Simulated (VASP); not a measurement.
Crystal: Ga2SnSe.

```xyz
8
Lattice="8.9918 -0.0402 0.0731 -0.0201 4.5015 -0.0316 0.0474 -0.0409 5.8342" Properties=species:S:1:pos:R:3 pbc="T T T"
Ga    8.9331    2.0469    1.5815
Ga    4.4350    2.1321    1.7440
Ga    2.2835    0.2047    4.3767
Ga    6.8319    0.0387    4.4909
Sn    2.2528    2.2748    2.8703
Sn    6.9145    2.1397    2.9880
Se    9.0121    0.1145    5.7665
Se    4.4730    0.0341    5.8648
```

The cell was built by a generator and needn't be a form met in nature.

```yaml
Program: VASP 6.6.1
Task: relaxation of cell and atoms
Functional: PBE
Potentials_or_basis: VASP PAW PBE potentials, release 64 (Ga_d, Sn_d, Se)
Cutoff: 520 eV
k_mesh: 3 × 5 × 4
Occupations: gaussian, width 0.15 eV
Spin: no spin polarisation
```

At the start: pressure 0.2 GPa; volume 29.51 Å³/atom.

How do energy, volume and symmetry change on relaxing?

Over 46 steps the energy falls by 92.4 meV/atom and the volume is 28.36 Å³/atom (-3.9 %); space group Pm (No. 6, to 0.05 Å).

The path:
```
step  energy change (eV)  largest force (eV/Å)  pressure (GPa)  volume (Å³)
   1              0.0000                2.2724            0.16       236.12
   3             -0.4735                0.6555           -0.70       236.86
   5             -0.6048                0.4978            0.43       228.81
   7             -0.6907                0.3052           -0.08       229.12
   9             -0.7189                0.1924           -0.09       228.63
  11             -0.7209                0.1814           -0.08       228.45
  13             -0.7274                0.1516           -0.15       227.46
  15             -0.7301                0.1216            0.25       225.95
  17             -0.7325                0.0540            0.54       226.14
  19             -0.7329                0.1209            0.42       226.49
  21             -0.7340                0.0663            0.15       226.46
  23             -0.7360                0.1502            0.02       227.44
  25             -0.7363                0.1244            0.21       227.27
  27             -0.7365                0.1212           -0.01       227.49
  29             -0.7376                0.0571            0.01       227.47
  31             -0.7380                0.0538            0.02       227.45
  33             -0.7380                0.0654            0.02       227.45
  35             -0.7384                0.0532           -0.04       227.54
  37             -0.7388                0.0328            0.05       227.56
  39             -0.7392                0.0696           -0.05       227.13
  41             -0.7393                0.0699            0.03       226.96
  43             -0.7393                0.0602            0.17       226.93
  45             -0.7394                0.0258            0.19       226.91
  46             -0.7396                0.0260            0.14       226.89
```

Final structure:
```yaml
crystal:
  lattice:
    - [8.86600, 0.00412, -0.00360]
    - [0.00090, 4.43421, 0.00104]
    - [-0.00313, 0.00268, 5.77121]
  atoms:
    - { symbol: Ga, position: [0.99961, 0.50514, 0.25932] }
    - { symbol: Ga, position: [0.49982, 0.50218, 0.26275] }
    - { symbol: Ga, position: [0.25074, 0.02361, 0.74756] }
    - { symbol: Ga, position: [0.74854, 0.00773, 0.74845] }
    - { symbol: Sn, position: [0.24930, 0.52383, 0.50402] }
    - { symbol: Sn, position: [0.75040, 0.50766, 0.50499] }
    - { symbol: Se, position: [0.99973, 0.00869, 0.00371] }
    - { symbol: Se, position: [0.49964, 0.00769, 0.00554] }
```

The PBE cell relaxation behind this (8 atoms in its input) needed 15 min of wall time on 4 MPI ranks of Intel Xeon Platinum 8488C (Sapphire Rapids). Command: `mpirun -np 4 vasp_std > vasp.out`. The host was shared with other jobs.

A closer look at the VASP input:

The output of the VASP run above holds a warning:

```
You have a (more or less) 'small supercell' and for smaller cells
it is recommended to use the reciprocal-space projection scheme!
The real-space optimization is not efficient for small cells and it
is also less accurate ...
Therefore, set LREAL=.FALSE. in the INCAR file.
```

LREAL = Auto evaluates the projectors on a real-space grid. That approximation is meant to save time in large cells, and LREAL = .FALSE. avoids its error.

The run was repeated with this line in the INCAR, all else as before:

```
LREAL = .FALSE.
```

The warning no longer appears.

|  | first run | second run |
| --- | --- | --- |
| relaxed volume per atom (Å³) | 28.36 | 28.47 |
| relaxed length of the first cell vector (Å) | 8.866 | 8.883 |
| relaxed length of the second cell vector (Å) | 4.434 | 4.441 |
| relaxed length of the third cell vector (Å) | 5.771 | 5.775 |

Here the values hardly move, which could only be known by checking.

Both runs used VASP 6.6.1, the later one in a build with local bug fixes. The second took 42 min on one core of an Intel Xeon 6975P-C, on a shared host.
